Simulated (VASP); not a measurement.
# GaAs (F-43m) in VASP: G0W0 quasiparticle levels with r2SCAN

Aim: the G0W0 quasiparticle levels of GaAs with r2SCAN.

Program: VASP 6.6.1. These are calculated values, not measurements. Logs are shortened: lines on timing, memory, paths and dates and some standing lists are left out, and cuts for length are marked.

## (1) The cell of the first run

It takes space group F-43m (No. 216, cubic). Conventional cell: a = 5.666 Å, b = 5.666 Å, c = 5.666 Å, α = 90.00°, β = 90.00°, γ = 90.00°. Within 3.2 Å of Ga (site symmetry -43m) lie 4 As at 2.45 Å. As (site symmetry -43m) has 4 Ga at 2.45 Å within 3.2 Å.

## (2) G0W0 quasiparticle levels, r2SCAN

The input, POSCAR:

```
GaAs
1.0
    0.0000000000      2.8330850947      2.8330850947
    2.8330850947      0.0000000000      2.8330850947
    2.8330850947      2.8330850947      0.0000000000
Ga As
1 1
Direct
    0.0000000000      0.0000000000      0.0000000000
    0.2500000000      0.2500000000      0.2500000000
```

The input, INCAR.step1:

```
SYSTEM = GaAs
PREC = Accurate
ENCUT = 500
EDIFF = 1E-8
ISMEAR = 0
SIGMA = 0.01
LREAL = .FALSE.
LASPH = .TRUE.
NELM = 80
ALGO = Normal
LWAVE = .TRUE.
LCHARG = .FALSE.
METAGGA = R2SCAN
LMIXTAU = .TRUE.
```

The input, INCAR.step2:

```
SYSTEM = GaAs
PREC = Accurate
ENCUT = 500
EDIFF = 1E-8
ISMEAR = 0
SIGMA = 0.01
LREAL = .FALSE.
LASPH = .TRUE.
NELM = 1
ALGO = Exact
LWAVE = .TRUE.
LCHARG = .FALSE.
METAGGA = R2SCAN
LMIXTAU = .TRUE.
NBANDS = 69
LOPTICS = .TRUE.
ISTART = 1
```

The input, INCAR.step3:

```
SYSTEM = GaAs
PREC = Accurate
ENCUT = 500
EDIFF = 1E-8
ISMEAR = 0
SIGMA = 0.01
LREAL = .FALSE.
LASPH = .TRUE.
ALGO = EVGW0
LWAVE = .FALSE.
LCHARG = .FALSE.
METAGGA = R2SCAN
LMIXTAU = .TRUE.
NELMGW = 1
NBANDS = 69
ENCUTGW = 60.0
NOMEGA = 48
PRECFOCK = Fast
ISTART = 1
NBANDSGW = 17
```

The input, KPOINTS:

```
regular mesh
0
G
  2 2 2
  0 0 0
```

Potentials or basis: VASP PAW PBE potentials, release 64 (Ga_d_GW, As_GW).

Launch:

```sh
> cat potpaw_PBE.64/Ga_d_GW/POTCAR potpaw_PBE.64/As_GW/POTCAR > POTCAR
> cp INCAR.step1 INCAR
> mpirun -np 1 vasp_std > vasp.out
> cp INCAR.step2 INCAR
> mpirun -np 1 vasp_std > vasp.out
> cp INCAR.step3 INCAR
> mpirun -np 1 vasp_std > vasp.out
```

OUTCAR:

```text
SYSTEM = GaAs
   PREC = Accurate
   ENCUT = 500
   EDIFF = 1E-8
   ISMEAR = 0
   LREAL = .FALSE.
   LASPH = .TRUE.
   METAGGA = R2SCAN
   NELMGW = 1
   ENCUTGW = 60.0
   PRECFOCK = Fast
   ISTART = 1

 ion  position               nearest neighbor table
   1  0.000  0.000  0.000-   2 2.45   2 2.45   2 2.45   2 2.45
   2  0.250  0.250  0.250-   1 2.45   1 2.45   1 2.45   1 2.45

  LATTYP: Found a face centered cubic cell.
 ALAT       =     5.6661701894

  Lattice vectors:

 A1 = (   0.0000000000,   2.8330850947,   2.8330850947)
 A2 = (   2.8330850947,   0.0000000000,   2.8330850947)
 A3 = (   2.8330850947,   2.8330850947,   0.0000000000)

Analysis of symmetry for initial positions (statically):
=====================================================================
 Subroutine PRICEL returns:
 Original cell was already a primitive cell.

 Routine SETGRP: Setting up the symmetry group for a
 face centered cubic supercell.

 Subroutine GETGRP returns: Found 24 space group operations
 (whereof 24 operations were pure point group operations)
 out of a pool of 48 trial point group operations.

The static configuration has the point symmetry T_d .

Analysis of symmetry for dynamics (positions and initial velocities):
=====================================================================
 Subroutine PRICEL returns:
 Original cell was already a primitive cell.

 Routine SETGRP: Setting up the symmetry group for a
 face centered cubic supercell.

 Subroutine GETGRP returns: Found 24 space group operations
 (whereof 24 operations were pure point group operations)
 out of a pool of 48 trial point group operations.

The dynamic configuration has the point symmetry T_d .

 Subroutine INISYM returns: Found 24 space group operations
 (whereof 24 operations are pure point group operations),
 and found     1 'primitive' translations

----------------------------------------------------------------------------------------

                                     Primitive cell

  volume of cell :      45.4788

  direct lattice vectors                    reciprocal lattice vectors
     0.000000000  2.833085095  2.833085095    -0.176486051  0.176486051  0.176486051
     2.833085095  0.000000000  2.833085095     0.176486051 -0.176486051  0.176486051
     2.833085095  2.833085095  0.000000000     0.176486051  0.176486051 -0.176486051

[... 41 lines left out ...]
  0.500000  0.000000  0.000000      4.000000
  0.500000  0.500000  0.000000      3.000000
   k-points           NKPTS =      3   k-points in BZ     NKDIM =      8   number of bands    NBANDS=     69
   number of dos      NEDOS =    301   number of ions     NIONS =      2
   total plane-waves  NPLWV =  27000
   dimension x,y,z NGX =    30 NGY =   30 NGZ =   30
   dimension x,y,z NGXF=    60 NGYF=   60 NGZF=   60
   ions per type =               1   1
   NGX,Y,Z   is equivalent  to a cutoff of  12.45, 12.45, 12.45 a.u.
   NGXF,Y,Z  is equivalent  to a cutoff of  24.90, 24.90, 24.90 a.u.
 SYSTEM =  GaAs
   PREC   = accura    normal or accurate (medium, high low for compatibility)
   ISTART =      1    job   : 0-new  1-cont  2-samecut
   ICHARG =      0    charge: 1-file 2-atom 10-const
   ISPIN  =      1    spin polarized calculation?
   LNONCOLLINEAR =      F non collinear calculations
   LSORBIT =      F    spin-orbit coupling
   LASPH  =      T    aspherical Exc in radial PAW
   ENCUT  =  500.0 eV  36.75 Ry    6.06 a.u.   7.30  7.30  7.30*2*pi/ulx,y,z
   NELM   =     60;   NELMIN=  2; NELMDL=  0     # of ELM steps
   EDIFF  = 0.1E-07   stopping-criterion for ELM
   LREAL  =      F    real-space projection
   EDIFFG = 0.1E-06   stopping-criterion for IOM
   NSW    =      0    number of steps for IOM
   IBRION =     -1    ionic relax: 0-MD 1-quasi-New 2-CG
   NFREE  =      0    steps in history (QN), initial steepest desc. (CG)
   ISIF   =      0    stress and relaxation
   ISYM   =      3    0-nonsym 1-usesym 2-fastsym
   POTIM  = 0.5000    time-step for ionic-motion
   TEBEG  =    0.0;   TEEND  =   0.0 temperature during run
   PSTRESS=    0.0 pullay stress
   NELECT =      18.0000    total number of electrons
   NUPDOWN=      -1.0000    fix difference up-down
   EMIN   =  10.00;   EMAX   =-10.00  energy-range for DOS
   EFERMI =   0.00;   METHOD = LEGACY
   ISMEAR =     0;   SIGMA  =   0.01  broadening in eV -4-tet -1-fermi 0-gaus
   EFERMI_NEDOS =   21; number of points for ismear=-14 and -15
   IALGO  =     38    algorithm
   IMIX   =      4    mixing-type and parameters
     AMIX     =   0.40;   BMIX     =  1.00
     AMIX_MAG =   1.60;   BMIX_MAG =  1.00
  volume/ion in A,a.u.               =      22.74       153.45
  Fermi-wavevector in a.u.,A,eV,Ry     =   1.201977  2.271407 19.656990  1.444748
  Thomas-Fermi vector in A             =   2.337771
   LORBIT       =      0    0 simple, 1 ext, 2 COOP (PROOUT), +10 PAW based schemes
   METAGGA = R2SCAN    functional components
   LHFCALC =     T    Hartree Fock is set to
   PRECFOCK=fast      Normal, Fast or Accurate (Low or Medium for compatibility)
   ENCUT4O =  -1.0   cutoff for four orbital integrals eV
   NKREDX  =     1    reduce k-point grid by
   NKREDY  =     1    reduce k-point grid by
   NKREDZ  =     1    reduce k-point grid by
   AEXX    =    1.0000 exact exchange contribution
   HFSCREEN=    0.0000 screening length (either q_TF or 0.3 A-1)
   HFSCREENC=   0.0000 screening length for correlation (either q_TF or 0.3 A-1)
   ENCUTFOCK=  -1.0 apply spherical cutoff to Coloumb kernel
   IVDW    =     0    specifies the selected vdW correction
   LEPSILON=     F    determine dielectric tensor
   LRPA    =     F    only Hartree local field effects (RPA)
   LRPAFORCE           =     F    calculate RPA forces
   ENCUTGW             =  60.0    cutoff for response function in eV
   ENCUTGWSOFT         =  48.0    soft cutoff for Coulomb kernel in GW response function in eV
   ENCUTLF             =  -1.0    cutoff for local field effects
   NELMGW              =     1    number of iterations in solving QP/BSE equation
   NELMHF              =     1    number of iterations in the inner HF iteration
   NKREDLFX            =     1    NKREDLFY  =   1   NKREDLFZ  =   1
 non-spin polarized calculation
 Gauss-broadening in eV      SIGMA  =   0.01
  energy-cutoff  :      500.00
  volume of cell :       45.48
 maximum number of plane-waves:      1162
 NGX is ok and might be reduce to    30
  NGX = 16; NGY = 16; NGZ = 16
   NGX = 15   NGY = 15   NGZ = 15
 maximum number of plane-waves:        59
 NGX is ok and might be reduce to    14

 QP shifts <psi_nk| G(iteration)W_0 |psi_nk>: iteration 1
 for sc-GW calculations column KS-energies equals QP-energies in previous step
 and V_xc(KS)=  KS-energies - (<T + V_ion + V_H > + <T+V_H+V_ion>^1  + <V_x>^1)

 k-point   1 :       0.0000    0.0000    0.0000
  band No.  KS-energies  QP-energies   sigma(KS)   V_xc(KS)     V^pw_x(r,r')   Z            occupation Imag(sigma)

      1     -11.7307     -14.4896     -26.6413     -22.7332     -35.2148       0.7060       2.0000       0.3336
      2     -11.7307     -14.4896     -26.6413     -22.7332     -35.2148       0.7060       2.0000       0.3336
      3     -11.7307     -14.4896     -26.6413     -22.7332     -35.2148       0.7060       2.0000       0.3336
      4     -11.6476     -14.4238     -26.7434     -22.8121     -35.2764       0.7062       2.0000       0.3040
      5     -11.6476     -14.4238     -26.7434     -22.8121     -35.2764       0.7062       2.0000       0.3040
      6      -9.2811      -9.0068     -11.4511     -11.8531     -17.9374       0.6823       2.0000       1.0207
[... 38 lines left out ...]
      3     -11.6809     -14.4800     -26.7753     -22.8351     -35.3435       0.7104       2.0000       0.3242
      4     -11.6722     -14.4331     -26.6491     -22.7394     -35.1739       0.7062       2.0000       0.3075
      5     -11.6344     -14.4347     -26.7717     -22.8383     -35.3076       0.7119       2.0000       0.3011
      6      -6.6188      -6.5060     -12.8543     -13.0042     -18.4566       0.7521       2.0000       0.8212
[... 9 lines left out ...]
     16      17.6765      17.6718      -9.1838      -9.1777      -3.6012       0.7760       0.0000      -0.3913
     17      17.6886      17.5729      -9.6263      -9.4813      -4.2420       0.7970       0.0000      -0.4207
```

It took 64 s on 1 thread of Intel Xeon 6975P-C, shared host; peak memory 0.29 GiB.

Results:

- Band gap on the k mesh, mean-field level: 0.90 eV, direct
- Quasiparticle gap: 1.35 eV
- Least direct quasiparticle gap: 1.53 eV

Caveat: the k points lie up to 0.96 Å⁻¹ apart; screening cutoff and mesh are small and nothing is extrapolated, so the quasiparticle values aren't converged.

Follow-up:

The output of the VASP run above holds a warning:

```
Automatic setting of frequency mesh for GW failed. Frequency mesh
properly not suitable for determining QP energies. Consider
increasing number of kpoints.
```

The frequency grid, with NOMEGA = 48 and OMEGAMAX left to VASP, is too coarse for a Kohn–Sham gap of 0.90 eV. The warning speaks of k-points, but it appears when OMEGAMAX/NOMEGA is more than about half the Kohn–Sham gap, and a denser frequency grid ends it on the same k mesh.

So the calculation was run again with these lines in the INCAR, and nothing else changed:

```
NOMEGA = 96
OMEGAMAX = 30
```

The warning no longer appears. A third run, with NOMEGA = 192, tests whether that is enough.

|  | first run | second run | third run |
| --- | --- | --- | --- |
| quasiparticle gap (eV) | 1.35 | 1.34 | 1.33 |
| least direct quasiparticle gap (eV) | 1.53 | 1.52 | 1.47 |

Here the coarse grid did little harm: the three values of the gap lie within 0.02 eV, and those of the direct gap within 0.06 eV. That could only be known by checking. The k mesh, the bands and the response cutoff are unchanged, so this says nothing about their convergence.

All runs used VASP 6.6.1, the later ones in a build with local bug fixes that don't change this comparison. The second took 121 s on one core of an Intel Xeon Platinum 8375C, on a shared host.
